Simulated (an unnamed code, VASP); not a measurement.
Two plane-wave programs on MgCdO

The input INCAR:

```
ALGO = Normal
EDIFF = 1E-6
ENCUT = 600
GGA = PE
GGA_COMPAT = F
ISIF = 2
ISMEAR = 0
LASPH = T
LCHARG = F
LREAL = F
LWAVE = F
NBANDS = 25
NELM = 120
PREC = Accurate
SIGMA = 0.1
```

File KPOINTS:

```
k-points
0
Gamma
  6 6 4
```

POSCAR

```
MgCdO
1.0
    3.2266540900      0.0000000000      0.0000000000
    0.0000000000      3.2266540900      0.0000000000
    0.0000000000      0.0000000000      5.2335413700
Mg Cd O
1 1 1
Direct
    0.0000000000      0.0000000000      0.1373461400
    0.5000000000      0.5000000000      0.7455848900
    0.5000000000      0.5000000000      0.3305869900
```

Input for the unnamed code:

```yaml
crystal:
  lattice:
    - [3.22665409, 0.0, 0.0]
    - [0.0, 3.22665409, 0.0]
    - [0.0, 0.0, 5.23354137]
  atoms:
    - { symbol: Mg, position: [0.0, 0.0, 0.13734614] }
    - { symbol: Cd, position: [0.5, 0.5, 0.74558489] }
    - { symbol: O, position: [0.5, 0.5, 0.33058699] }
basis:
  ecutwfc: 420
kpoints:
  mp_grid: { grid: [6, 6, 4] }
hamiltonian:
  xc: pbe
scf:
  occupations: { method: gaussian, width: 0.1 }
  lower_state_search: "off"
output:
  forces: true
  stress: true
  eigenvalues: true
```

Alike in both runs: task single point; functional PBE; k mesh 6 × 6 × 4; occupations gaussian, width 0.1 eV; no spin polarisation.

|  | VASP | unnamed code |
| --- | --- | --- |
| version | VASP 6.6.1 | unnamed code |
| potentials or method | VASP PAW PBE potentials, release 64 (Mg_sv, Cd_sv_GW, O), cutoff 600 eV | scalar-relativistic, plane waves, PAW |
| valence electrons in the cell | 36 | 36 |

VASP gave:

- gap on the k mesh at the Fermi level (eV): none
- rms of the force components (eV/Å): 0.982

Question: Estimate the unnamed code's values.

Answer: gap on the k mesh at the Fermi level (eV): none; rms of the force components (eV/Å): 0.980.

Atom by atom the forces differ by 0.006 eV/Å (rms over components). A gap of «none» marks a metal or a gap that the smearing closes.

Noted on VASP's run: the cutoff is short for stress, so the pressure is rough.

Refining the calculation:

There is a fault in the input of the VASP run above. ENCUT = 600 eV leaves little margin over the default cutoff (ENMAX) of the Mg_sv potential. An incomplete basis shows most in the stress, where it acts as a false pressure (Pulay stress), and so also in a relaxed cell. The usual choice for stresses is about 1.3 times the largest ENMAX.

The run was repeated with this line in the INCAR, and nothing else changed:

```
ENCUT = 650
```

|  | first run | second run |
| --- | --- | --- |
| pressure (GPa) | -9.36 | -9.22 |
| largest force on an atom (eV/Å) | 2.318 | 2.314 |

Here the values hardly move, which could only be known by checking.

Both runs used VASP 6.6.1, the later one in a build with local bug fixes that don't change this comparison.

Command lines:

- VASP: `mpirun -np 1 vasp_std > vasp.out`
- unnamed code: `dft run input.yaml --threads 1 --pin off --max-ram 2560MiB --backend cpu --events-out ev --progress --plain --runs-dir out`
